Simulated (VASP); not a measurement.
# A VASP study of Rhodium (PBE): structure first, properties next, part 4 of 4

Aim: relax Rhodium, then compute properties on the relaxed cell. The start is a cell from a database of measured crystal structures.

VASP 6.6.1; PBE; plane waves and PAW (Rh_pv).

Still holding for the runs below: This run has no spin polarisation. Its electron count is odd, so without a moment it is a metal by construction.

So far. Step 12 (Volume scan with PBE, volume scale 1.04): The run ends at a pressure of -9.26 GPa.

**13. Volume scan with PBE, volume scale 1.06**

A prediction first. A parabola through the 6 pressures of evenly scaled cells so far, P = 0.07 -266.2 t +730 t² GPa with t = ln(V/V₁) and V₁ the volume at scale 1, gives -12.97 GPa at t = +0.0583.

The input, INCAR:

```
SYSTEM = Rh
PREC = Accurate
ENCUT = 400
EDIFF = 1E-06
NELM = 100
ISMEAR = 1
SIGMA = 0.2
LREAL = .FALSE.
ALGO = Normal
GGA = PE
NBANDS = 13
LASPH = .TRUE.
LORBIT = 11
LWAVE = .FALSE.
LCHARG = .FALSE.
KPAR = 2
ISIF = 2
```

The input, POSCAR:

```
Rh
1.0
    0.0000000000      1.9485337414      1.9485337414
    1.9485337414      0.0000000000      1.9485337414
    1.9485337414      1.9485337414      0.0000000000
Rh
1
Direct
    0.0000000000      0.0000000000      0.0000000000
```

The input, KPOINTS:

```
Automatic mesh
0
Gamma
12 12 12
0 0 0
```

The projector-augmented-wave data sets are Rh_pv (PBE family, release 64).

Started as:

```bash
> mpirun -np 2 vasp_std
```

Output:

```text
[... set-up lines as in an earlier step ...]
 entering main loop
       N       E                     dE             d eps       ncg     rms          rms(c)
DAV:   1     0.999023413998E+02    0.99902E+02   -0.78048E+03  1880   0.100E+03
DAV:   2    -0.643064327131E+01   -0.10633E+03   -0.10160E+03  2002   0.313E+02
DAV:   3    -0.773781887349E+01   -0.13072E+01   -0.13055E+01  2237   0.387E+01
DAV:   4    -0.774480403276E+01   -0.69852E-02   -0.69847E-02  2117   0.288E+00
[...]
DAV:  10    -0.722851951747E+01   -0.13144E-05   -0.12771E-05  2192   0.475E-02    0.704E-03
DAV:  11    -0.722851819699E+01    0.13205E-05   -0.10657E-06  1602   0.138E-02    0.418E-04
DAV:  12    -0.722851818592E+01    0.11074E-07   -0.33175E-08  1441   0.243E-03
   1 F= -.72285182E+01 E0= -.72300285E+01  d E =0.453082E-02
```

Wall time 4.8 s (2 MPI ranks of Intel Xeon Platinum 8259CL at 2.50GHz (Skylake/Cascade Lake), shared host); peak memory 0.22 GiB.

Parts of OUTCAR (step 13):

```text
  Total       -1.2125517     -1.2125517     -1.2125517     -0.0000000     -0.0000000      0.0000000
  in kB     -131.2976871   -131.2976871   -131.2976871     -0.0000000     -0.0000000      0.0000000
  external PRESSURE =    -131.2976871 kB  Pullay stress =       0.0000000 kB

 POSITION                                       TOTAL-FORCE (eV/Angst)
 -----------------------------------------------------------------------------------
      0.00000      0.00000      0.00000        -0.000000      0.000000      0.000000
 -----------------------------------------------------------------------------------
    total drift:                                0.000000     -0.000000      0.000000

  FREE ENERGIE OF THE ION-ELECTRON SYSTEM (eV)
  ---------------------------------------------------
  free  energy   TOTEN  =        -7.2285181859 eV

  energy  without entropy=       -7.2330490052  energy(sigma->0) =       -7.23002846

[... 1 part as in an earlier step ...]

[... 2 further parts left out ...]
[key lines of the parts left out:]
E-fermi :  10.6066
```

The pressure falls from -9.26 to -13.13 GPa. The parabola predicted -12.97 GPa, +0.16 GPa off.

**14. The series together**

Times are for 2 MPI ranks of Intel Xeon Platinum 8259CL at 2.50GHz (Skylake/Cascade Lake), shared host. The runs compared:

| no. | volume scale | energy above the lowest point (meV/atom) | pressure (GPa) | time | memory (GiB) |
| --- | --- | --- | --- | --- | --- |
| 1 | 0.94 | 55.38 | 19.35 | 4.2 s | 0.22 |
| 2 | 0.96 | 25.52 | 12.12 | 4.2 s | 0.22 |
| 3 | 0.98 | 7.52 | 5.748 | 4.2 s | 0.23 |
| 4 | 1 | 0 | 0.07140 | 5 s | 0.22 |
| 5 | 1.02 | 1.81 | -4.898 | 4.8 s | 0.22 |
| 6 | 1.04 | 11.66 | -9.263 | 4.8 s | 0.22 |
| 7 | 1.06 | 29.02 | -13.13 | 4.8 s | 0.22 |

**15. Fit for PBE**

This step: Birch-Murnaghan fit, PBE; plane waves and PAW (VASP 6.6.1).

No new run; the numbers come from the runs before.

Numbers from this step:

| Item | Value |
| --- | --- |
| pressure derivative of the bulk modulus | 5.088 |
| r.m.s. error of the fit | 3.59e-5 eV/atom |
| minimum inside the sampled range | yes |
| bulk modulus | 258.2 GPa |
| equilibrium volume of the fit | 14.04 Å³/atom |

Energy above the fitted minimum against volume:

| volume (Å³/atom) | energy above the fitted minimum (eV/atom) |
| --- | --- |
| 13.121 | 0.0558 |
| 13.400 | 0.0259 |
| 13.680 | 0.00792 |
| 13.959 | 4.0e-4 |
| 14.238 | 0.00221 |
| 14.517 | 0.0121 |
| 14.796 | 0.0294 |

The fitted volume lies +0.59 % from the relaxed one. At a finite cutoff and mesh the minimum of the energy and the zero of the stress don't quite coincide, and the relaxation stops at a threshold.

**16. Independent-particle dielectric function (PBE)**

This step: PBE; plane waves and PAW (Rh_pv) (VASP 6.6.1).

LOPTICS sums transitions from filled to empty bands. The mesh is finer than in the run before. NBANDS is raised for it.

Edit INCAR of step 13 so:

```diff
@@ -10,3 +10,3 @@
 GGA = PE
-NBANDS = 13
+NBANDS = 15
 LASPH = .TRUE.
@@ -16,2 +16,4 @@
 KPAR = 2
-ISIF = 2
+LOPTICS = .TRUE.
+NEDOS = 1500
+CSHIFT = 0.1
```

The input, POSCAR:

```
Rh
1.0
    0.0000000000      1.9110526060      1.9110526060
    1.9110526060      0.0000000000      1.9110526060
    1.9110526060      1.9110526060      0.0000000000
Rh
1
Direct
    0.0000000000      0.0000000000      0.0000000000
```

The input, KPOINTS:

```
Automatic mesh
0
Gamma
18 18 18
0 0 0
```

Started as:

```bash
> mpirun -np 2 vasp_std
```

Output:

```text
[... set-up lines as in an earlier step ...]
 entering main loop
       N       E                     dE             d eps       ncg     rms          rms(c)
DAV:   1     0.102637683690E+03    0.10264E+03   -0.73336E+03  5916   0.883E+02
DAV:   2    -0.637498053842E+01   -0.10901E+03   -0.10440E+03  6767   0.289E+02
DAV:   3    -0.775514311400E+01   -0.13802E+01   -0.13788E+01  6900   0.357E+01
DAV:   4    -0.776004539041E+01   -0.49023E-02   -0.49022E-02  6704   0.215E+00
DAV:   5    -0.776008363053E+01   -0.38240E-04   -0.38240E-04  6900   0.165E-01    0.975E+00
DAV:   6    -0.727550985062E+01    0.48457E+00   -0.71197E-01  5983   0.116E+01    0.334E+00
DAV:   7    -0.725975984261E+01    0.15750E-01   -0.12682E-02  7012   0.140E+00    0.160E+00
DAV:   8    -0.725639959368E+01    0.33602E-02   -0.30945E-03  6361   0.699E-01    0.194E-01
DAV:   9    -0.725626936548E+01    0.13023E-03   -0.78908E-05  6739   0.111E-01    0.109E-02
DAV:  10    -0.725626982131E+01   -0.45584E-06   -0.27229E-06  6592   0.190E-02
   1 F= -.72562698E+01 E0= -.72563819E+01  d E =0.336223E-03
 optical routines
 imaginary and real dielectric function
 recalculating local potential from charge density
 direction            1
 direction            2
 direction            3
```

Run time: 11 s. Hardware: 2 MPI ranks; peak memory 0.31 GiB; 21 s of CPU time.

OUTCAR, selected parts (step 16):

```text
   k-points           NKPTS =    195   k-points in BZ     NKDIM =    195   number of bands    NBANDS=     15

   NELECT =      15.0000    total number of electrons

 E-fermi :  11.6318

 k-point     1 :       0.0000    0.0000    0.0000
  band No.  band energies     occupation
    ...
      5       8.6181      2.00000
      6       8.6181      2.00000
      7       8.6181      2.00000
      8      10.6542      2.00000
      9      10.6542      2.00000
     10      27.6350      0.00000
     11      32.2078      0.00000
     12      33.0094      0.00000
     13      33.0094      0.00000
     14      33.0094      0.00000
    ...

  Total        0.0379877      0.0379877      0.0379877      0.0000000     -0.0000000      0.0000000
  in kB        4.3601967      4.3601967      4.3601967      0.0000000     -0.0000000      0.0000000
  external PRESSURE =       4.3601967 kB  Pullay stress =       0.0000000 kB

  FREE ENERGIE OF THE ION-ELECTRON SYSTEM (eV)
  ---------------------------------------------------
  free  energy   TOTEN  =        -7.2562698213 eV

  energy  without entropy=       -7.2566060445  energy(sigma->0) =       -7.25638190

 plasma frequency squared (from intraband transitions) (eV^2)
  --------------------------------------------------------------------------------------
      90.527      -0.000       0.000
      -0.000      90.527      -0.000
      -0.000      -0.000      90.527

[... 8 parts as in an earlier step ...]

[... 9 further parts left out ...]
```

These are independent-particle spectra without excitons or local fields, and fine structure depends on the mesh and on CSHIFT. The intraband (Drude) part is not in this spectrum.

This step gave:

```yaml
scf_cycles: 10
bands: 15
irreducible_k_points: 195
free_energy_toten: -7.256 eV
energy_at_zero_smearing: -7.256 eV
fermi_energy: 11.63 eV
pressure: 0.4360 GPa
```

The imaginary dielectric function, xx has structure finer than the step of the table below, so its rows give means over 0.5 eV, whole bins alone (the curve runs from 0 to 25.0 eV). Peaks (eV: height): 0.25: 223, 0.98: 80.4.

Imaginary dielectric function, xx against photon energy; means over each step:

| photon energy (eV) | imaginary dielectric function, xx |
| --- | --- |
| 0.5 | 99.6 |
| 1.0 | 68.7 |
| 1.5 | 41.8 |
| 2.0 | 27.4 |
| 2.5 | 18.4 |
| 3.0 | 15.9 |
| 3.5 | 9.21 |
| 4.0 | 4.96 |
| 4.5 | 4.42 |
| 5.0 | 3.72 |
| 5.5 | 3.33 |
| 6.0 | 3.20 |
| 6.5 | 2.06 |
| 7.0 | 2.11 |
| 7.5 | 1.61 |
| 8.0 | 1.47 |
| 8.5 | 1.18 |
| 9.0 | 1.54 |
| 9.5 | 1.54 |
| 10.0 | 1.92 |
| 10.5 | 2.39 |
| 11.0 | 2.64 |
| 11.5 | 2.30 |
| 12.0 | 2.05 |
| 12.5 | 2.52 |
| 13.0 | 2.06 |
| 13.5 | 2.19 |
| 14.0 | 2.21 |
| 14.5 | 1.89 |
| 15.0 | 2.20 |
| 15.5 | 1.95 |
| 16.0 | 2.17 |
| 16.5 | 2.08 |
| 17.0 | 2.01 |
| 17.5 | 2.17 |
| 18.0 | 2.15 |
| 18.5 | 2.88 |
| 19.0 | 3.53 |
| 19.5 | 3.62 |
| 20.0 | 3.86 |
| 20.5 | 2.87 |
| 21.0 | 2.11 |
| 21.5 | 1.87 |
| 22.0 | 1.99 |
| 22.5 | 2.04 |
| 23.0 | 1.69 |
| 23.5 | 1.67 |
| 24.0 | 1.43 |
| 24.5 | 1.11 |

Table of real dielectric function, xx by photon energy:

| photon energy (eV) | real dielectric function, xx |
| --- | --- |
| 0 | 340 |
| 1 | 13.3 |
| 2 | -10.5 |
| 3 | -8.08 |
| 4 | -5.72 |
| 5 | -3.16 |
| 6 | -1.52 |
| 7 | -0.720 |
| 8 | 0.123 |
| 9 | 1.44 |
| 10 | 2.20 |
| 11 | 1.49 |
| 12 | 1.32 |
| 13 | 1.00 |
| 14 | 1.21 |
| 15 | 1.20 |
| 16 | 1.34 |
| 17 | 1.43 |
| 18 | 1.75 |
| 19 | 1.16 |
| 20 | -0.124 |
| 21 | -0.624 |
| 22 | -0.124 |
| 23 | -0.453 |
| 24 | -0.808 |

At these settings, which differ from those of the relaxation, the cell is under a pressure of 0.4 GPa.

**17. Summary of results**

```yaml
relaxed_volume: 13.96 Å³/atom
relaxed_conventional_cell_a_b_c: 3.822, 3.822, 3.822 Å
space_group_after_relaxing_within_0p02_a: Fm-3m (No. 225)
band_gap: none, a metal
dos_at_the_fermi_level: 1.37 states/eV/cell
bulk_modulus_from_the_fit: 258 GPa
volume_from_the_fit: 14.0 Å³/atom
```

With PBE, Rhodium relaxes to 13.96 Å³/atom in space group Fm-3m (held by the symmetry of the run), comes out as a metal and has a bulk modulus of 258 GPa. Against the listed cell the volume lies +1.5 %. Bands along the symmetry lines (PBE): Of the bands kept, 4 cross the Fermi level on this path. Spin-orbit coupling is left out; it would split some degenerate bands. No search among competing phases was made. All values are for a static lattice at zero temperature.

**Rerun: too low a cutoff for the pressure**

This study has ENCUT = 400 eV for its scan of the volume. The stress converges more slowly with the cutoff than energy differences do. VASP takes it at a fixed set of plane waves, and what an incomplete set leaves out, the Pulay stress, makes the pressure too low and a relaxed cell too small. VASP doesn't warn of that. The scan shows it: its pressures should equal -dE/dV of its own energies, but lie 1.4 GPa below on average.

The scan's 7 single points are repeated at higher cutoffs. Changes from the first run's INCAR to the rerun's:

```diff
-ENCUT = 400
+ENCUT = 680
```

Started by `mpirun -np 2 vasp_std`, the last run ends with:

```text
DAV:  10    -0.723016620042E+01   -0.91626E-06   -0.14048E-05  2207   0.503E-02    0.727E-03
DAV:  11    -0.723016474943E+01    0.14510E-05   -0.82487E-07  1611   0.117E-02    0.433E-04
DAV:  12    -0.723016473367E+01    0.15760E-07   -0.32518E-08  1491   0.254E-03
   1 F= -.72301647E+01 E0= -.72316723E+01  d E =0.452278E-02
```

The runs side by side (E is the free energy, in a Birch-Murnaghan fit):

| run | ENCUT (eV) | pressure less -dE/dV (GPa) | volume at zero pressure (Å³/atom) | volume at the energy's minimum (Å³/atom) | wall time |
| --- | --- | --- | --- | --- | --- |
| first runs | 400 | -1.39 | 13.963 | 14.040 | 32 s on 2 ranks, 7 runs |
| the same again | 400 | -1.39 | 13.963 | 14.040 | 32 s on 2 ranks, 7 runs |
| test | 520 | -0.11 | 14.030 | 14.036 | 22 s on 2 ranks, 7 runs |
| rerun | 680 | -0.08 | 14.031 | 14.035 | 43 s on 2 ranks, 7 runs |

The last two rows agree within 0.002 Å³/atom and 0.04 GPa, so the tabulated values have converged to about that. The first runs were on 2 MPI ranks of Intel Xeon Platinum 8259CL at 2.50GHz (Skylake/Cascade Lake), shared host. The later ones used another build of VASP 6.6.1, on AMD EPYC (Zen 3 and Zen 4) in virtual machines on shared hosts, so their times compare only roughly.

At the higher cutoff the two pressures agree within 0.08 GPa on average. The volume at zero pressure goes from 13.963 to 14.031 Å³/atom, while the volume at the energy's minimum goes from 14.040 to 14.035 Å³/atom. So pressures above at the first cutoff are too low by about 1.3 GPa, and a cell relaxed on them is too small by about 0.5 % in volume. The properties computed on that cell weren't redone in this section.

[Lines on the potential files, build, host, timing and source positions are cut from VASP's logs without a mark.]

[Logs are printed without paths, hosts, clocks, repeated set-up lines and the standing remarks that a program may print on its own settings, such as how far it seeks lower states.]

[Hosts, paths, dates, database ids (printed as entryN), source tags and the programs' standing remarks are cut or masked in the printed files.]
